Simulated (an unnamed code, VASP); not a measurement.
# ZrS2 in two plane-wave programs, part 2 of 3

One calculation is typed for both programs; each brings its own data sets and cutoff. How far apart do they land?  The cell is taken from a series of runs on this material, whose earlier steps may have relaxed or scaled it; both programs get it as it stands.

VASP 6.6.1 and the unnamed code.

So far: Starting point; VASP: zone-centre phonons, LDA.

## Step 2: VASP: zone-centre phonons, LDA (continued)

Level of this step: LDA; plane waves and PAW (Zr_sv, S) (VASP).

From OUTCAR (step 2):

```text
ion  position               nearest neighbor table
   1  0.000  0.000  0.000-   2 2.53   3 2.53   3 2.53   2 2.53   2 2.53   3 2.53
   2  0.667  0.333  0.742-   1 2.53   1 2.53   1 2.53
   3  0.333  0.667  0.258-   1 2.53   1 2.53   1 2.53

  LATTYP: Found a hexagonal cell.
 ALAT       =     3.5966048044
 C/A-ratio  =     1.5676188752

 Subroutine GETGRP returns: Found 12 space group operations
 (whereof 12 operations were pure point group operations)

The static configuration has the point symmetry D_3d.

 Found     28 irreducible k-points:

   k-points           NKPTS =     28   k-points in BZ     NKDIM =     28   number of bands    NBANDS=     18

   dimension x,y,z NGX =    24 NGY =   24 NGZ =   40
   dimension x,y,z NGXF=    48 NGYF=   48 NGZF=   80

   ENCUT  =  400.0 eV  29.40 Ry    5.42 a.u.   5.87  5.87  9.19*2*pi/ulx,y,z

   NELECT =      24.0000    total number of electrons

 k-points in reciprocal lattice and weights: Automatic mesh
   0.00000000  0.00000000  0.00000000       0.005
   0.14285714  0.00000000  0.00000000       0.031
   0.28571429  0.00000000  0.00000000       0.031
   0.42857143  0.00000000  0.00000000       0.031
   0.14285714  0.14285714  0.00000000       0.031
   0.28571429  0.14285714  0.00000000       0.061
   0.42857143  0.14285714  0.00000000       0.031
   0.28571429  0.28571429  0.00000000       0.031
   0.00000000  0.00000000  0.25000000       0.010
[...]
0.42857143  0.14285714  0.50000000       0.031
   0.28571429  0.28571429  0.50000000       0.031

 average (electrostatic) potential at core
       1 -78.0801       2 -85.6669       3 -85.6669

  Total       -0.0282982     -0.0282982     -0.0335443      0.0000000      0.0000000      0.0000000
  in kB       -0.7178272     -0.7178272     -0.8509033      0.0000000      0.0000000      0.0000000
  external PRESSURE =      -0.7621859 kB  Pullay stress =       0.0000000 kB

  energy-cutoff  :      400.00
  volume of cell :       63.16
      direct lattice vectors                 reciprocal lattice vectors
     3.596604804  0.000000000  0.000000000     0.278040000  0.160526469  0.000000000
    -1.798302402  3.114751128  0.000000000     0.000000000  0.321052938  0.000000000
     0.000000000  0.000000000  5.638105578     0.000000000  0.000000000  0.177364540

 POSITION                                       TOTAL-FORCE (eV/Angst)
 -----------------------------------------------------------------------------------
      0.00000      0.00000      0.00000         0.000000      0.000000      0.000000
      1.79830      1.03825      4.18580         0.000000      0.000000      0.017511
     -0.00000      2.07650      1.45230        -0.000000      0.000000     -0.017511
 -----------------------------------------------------------------------------------
    total drift:                                0.000000      0.000000      0.000000

 MACROSCOPIC STATIC DIELECTRIC TENSOR (including local field effects in DFT)
 ------------------------------------------------------
          15.339139     0.000000     0.000000
           0.000000    15.339139     0.000000
          -0.000000     0.000000     7.691862
 ------------------------------------------------------

 PIEZOELECTRIC TENSOR (including local field effects)  for field in x, y, z        (C/m^2)
          XX          YY          ZZ          XY          YZ          ZX
  --------------------------------------------------------------------------------
  x     0.00000     0.00000     0.00000     0.00000     0.00000     0.00000
  y     0.00000     0.00000     0.00000     0.00000     0.00000     0.00000
  z     0.00000     0.00000     0.00000     0.00000     0.00000     0.00000

 BORN EFFECTIVE CHARGES (including local field effects) (in |e|, cummulative output)
 ---------------------------------------------------------------------------------
 ion    1
    1     7.68014     0.00000     0.00000
    2     0.00000     7.68014     0.00000
    3     0.00000     0.00000     2.29595
 ion    2
    1    -3.84007     0.00000     0.00000
    2     0.00000    -3.84007     0.00000
    3     0.00000     0.00000    -1.14797
 ion    3
    1    -3.84007     0.00000     0.00000
    2     0.00000    -3.84007     0.00000
    3     0.00000     0.00000    -1.14797

 Eigenvectors and eigenvalues of the dynamical matrix
 ----------------------------------------------------

   1 f  =    9.784684 THz    61.478981 2PiTHz  326.381918 cm-1    40.466182 meV
             X         Y         Z           dx          dy          dz
      0.000000  0.000000  0.000000     0.000000    0.000000   -0.642654
      1.798302  1.038250  4.185801     0.000000    0.000000    0.541754
     -0.000000  2.076501  1.452304    -0.000000   -0.000000    0.541754

   2 f  =    9.635704 THz    60.542914 2PiTHz  321.412491 cm-1    39.850052 meV
             X         Y         Z           dx          dy          dz
      0.000000  0.000000  0.000000     0.000000    0.000000   -0.000000
      1.798302  1.038250  4.185801     0.000000    0.000000    0.707107
     -0.000000  2.076501  1.452304    -0.000000   -0.000000   -0.707107

   3 f  =    7.643669 THz    48.026589 2PiTHz  254.965352 cm-1    31.611661 meV
             X         Y         Z           dx          dy          dz
      0.000000  0.000000  0.000000    -0.000000    0.000000   -0.000000
      1.798302  1.038250  4.185801    -0.707107    0.000003    0.000000
     -0.000000  2.076501  1.452304     0.707107   -0.000003   -0.000000

   4 f  =    7.643669 THz    48.026589 2PiTHz  254.965352 cm-1    31.611661 meV
             X         Y         Z           dx          dy          dz
      0.000000  0.000000  0.000000     0.000000    0.000000   -0.000000
      1.798302  1.038250  4.185801    -0.000003   -0.707107    0.000000
     -0.000000  2.076501  1.452304     0.000003    0.707107    0.000000

   5 f  =    4.784458 THz    30.061638 2PiTHz  159.592352 cm-1    19.786921 meV
             X         Y         Z           dx          dy          dz
      0.000000  0.000000  0.000000     0.649116    0.000003    0.000000
      1.798302  1.038250  4.185801    -0.537888   -0.000002   -0.000000
     -0.000000  2.076501  1.452304    -0.537888   -0.000002    0.000000

   6 f  =    4.784458 THz    30.061638 2PiTHz  159.592352 cm-1    19.786921 meV
             X         Y         Z           dx          dy          dz
      0.000000  0.000000  0.000000    -0.000003    0.649116   -0.000000
      1.798302  1.038250  4.185801     0.000002   -0.537888   -0.000000
     -0.000000  2.076501  1.452304     0.000002   -0.537888   -0.000000

   7 f/i=    0.001966 THz     0.012352 2PiTHz    0.065574 cm-1     0.008130 meV
             X         Y         Z           dx          dy          dz
      0.000000  0.000000  0.000000    -0.000000    0.000000    0.766156
      1.798302  1.038250  4.185801    -0.000000    0.000000    0.454425
     -0.000000  2.076501  1.452304    -0.000000    0.000000    0.454425

   8 f/i=    0.041461 THz     0.260508 2PiTHz    1.382992 cm-1     0.171469 meV
             X         Y         Z           dx          dy          dz
      0.000000  0.000000  0.000000    -0.017867   -0.760479    0.000000
      1.798302  1.038250  4.185801    -0.010781   -0.458868    0.000000
     -0.000000  2.076501  1.452304    -0.010781   -0.458868    0.000000

   9 f/i=    0.041461 THz     0.260508 2PiTHz    1.382992 cm-1     0.171469 meV
             X         Y         Z           dx          dy          dz
      0.000000  0.000000  0.000000    -0.760479    0.017867   -0.000000
      1.798302  1.038250  4.185801    -0.458868    0.010781   -0.000000
     -0.000000  2.076501  1.452304    -0.458868    0.010781   -0.000000

 MACROSCOPIC STATIC DIELECTRIC TENSOR IONIC CONTRIBUTION
 ------------------------------------------------------
          47.483769     0.000000    -0.000000
           0.000000    47.483769     0.000000
          -0.000000     0.000000     1.023536
 ------------------------------------------------------

 ELASTIC MODULI CONTR FROM IONIC RELAXATION (kBar)
 Direction    XX          YY          ZZ          XY          YZ          ZX
 --------------------------------------------------------------------------------
 XX        -538.7711   -327.8035   -656.4699     -0.0000    294.1337      0.0000
 YY        -327.8035   -538.7711   -656.4699      0.0000   -294.1337     -0.0000
 ZZ        -656.4699   -656.4699   -994.6119     -0.0000     -0.0000      0.0000
 XY          -0.0000      0.0000     -0.0000   -105.4838      0.0000    263.1205
 YZ         294.1337   -294.1337     -0.0000      0.0000   -820.1696     -0.0000
 ZX           0.0000     -0.0000      0.0000    263.1205     -0.0000   -656.3319
 --------------------------------------------------------------------------------

 PIEZOELECTRIC TENSOR IONIC CONTR  for field in x, y, z        (C/m^2)
          XX          YY          ZZ          XY          YZ          ZX
  --------------------------------------------------------------------------------
  x     0.00000    -0.00000    -0.00000    -0.00000    -0.00000     0.00000
  y    -0.00000    -0.00000    -0.00000     0.00000     0.00000    -0.00000
  z    -0.00000    -0.00000    -0.00000     0.00000     0.00000    -0.00000
```

Measured cost of the runs behind these results (LDA, ZrS2, 3 atoms, k-mesh 7×7×4), on shared hosts:

| program | run | cutoff | hardware | wall time |
| --- | --- | --- | --- | --- |
| VASP | DFPT phonons and dielectric response | 400 eV | 2 MPI ranks of Intel Xeon 6975P-C (Granite Rapids) | not given |
| unnamed code | DFPT phonons | 420 eV | 4 threads of Arm Neoverse V1 | 53 s |

## Rerun: too coarse a k mesh for the dielectric tensor

The dielectric tensor of VASP's phonon run of ZrS2 at LDA with ENCUT = 400 comes from a 7×7×4 mesh. It converges far more slowly with the k mesh than the energy does, because the transitions with the least energy weigh most and often lie in a small part of the zone. VASP doesn't warn of that, so only denser meshes can show it.

The rerun has a denser mesh (without the modes, to save time). Changes to INCAR:

```diff
-KPAR = 2
+KPAR = 8
-IBRION = 8
```

KPOINTS:

```
Automatic mesh
0
Gamma
21 21 12
0 0 0
```

KPAR shares the k points among the ranks. The runs of the test:

| run | k mesh | ε∞ xx | Born charge xx of the first Zr (e) | Born charge zz of the first Zr (e) | Born charge xx of the first S (e) |
| --- | --- | --- | --- | --- | --- |
| first run | 7×7×4 | 15.339 | 7.680 | 2.296 | -3.840 |
| the same again | 7×7×4 | 15.339 | 7.680 | 2.296 | -3.840 |
| test | 11×11×6 | 13.544 | 7.127 | 2.248 | -3.564 |
| test | 14×14×8 | 13.296 | 7.074 | 2.246 | -3.537 |
| rerun | 21×21×12 | 13.222 | 7.062 | 2.245 | -3.531 |

The last step of the series changes these results by at most 0.074 in ε∞ and 0.013 e, which is about how well the rerun is converged in this setting. The first run was on 2 MPI ranks of Intel Xeon 6975P-C (Granite Rapids), shared host. The new runs used another build of VASP 6.6.1, on 8 MPI ranks of AMD EPYC (Zen 3) in a virtual machine, shared host.

ε∞ xx goes from 15.339 to 13.222 (-13.8 %), the Born charge xx of the first Zr goes from 7.680 to 7.062 e (-8.0 %) and the Born charge zz of the first Zr goes from 2.296 to 2.245 e (-2.2 %). These values supersede the first ones. Other numbers and conclusions that rest on the first run may be off too.

(Part 2 of 3 ends here.)

[Lines on the potential files, build, host, timing and source positions are cut from VASP's logs without a mark.]

[Logs are printed without paths, hosts, clocks, repeated set-up lines and the standing remarks that a program may print on its own settings, such as how far it seeks lower states.]

[Hosts, paths, dates, database ids (printed as entryN), source tags and the programs' standing remarks are cut or masked in the printed files.]
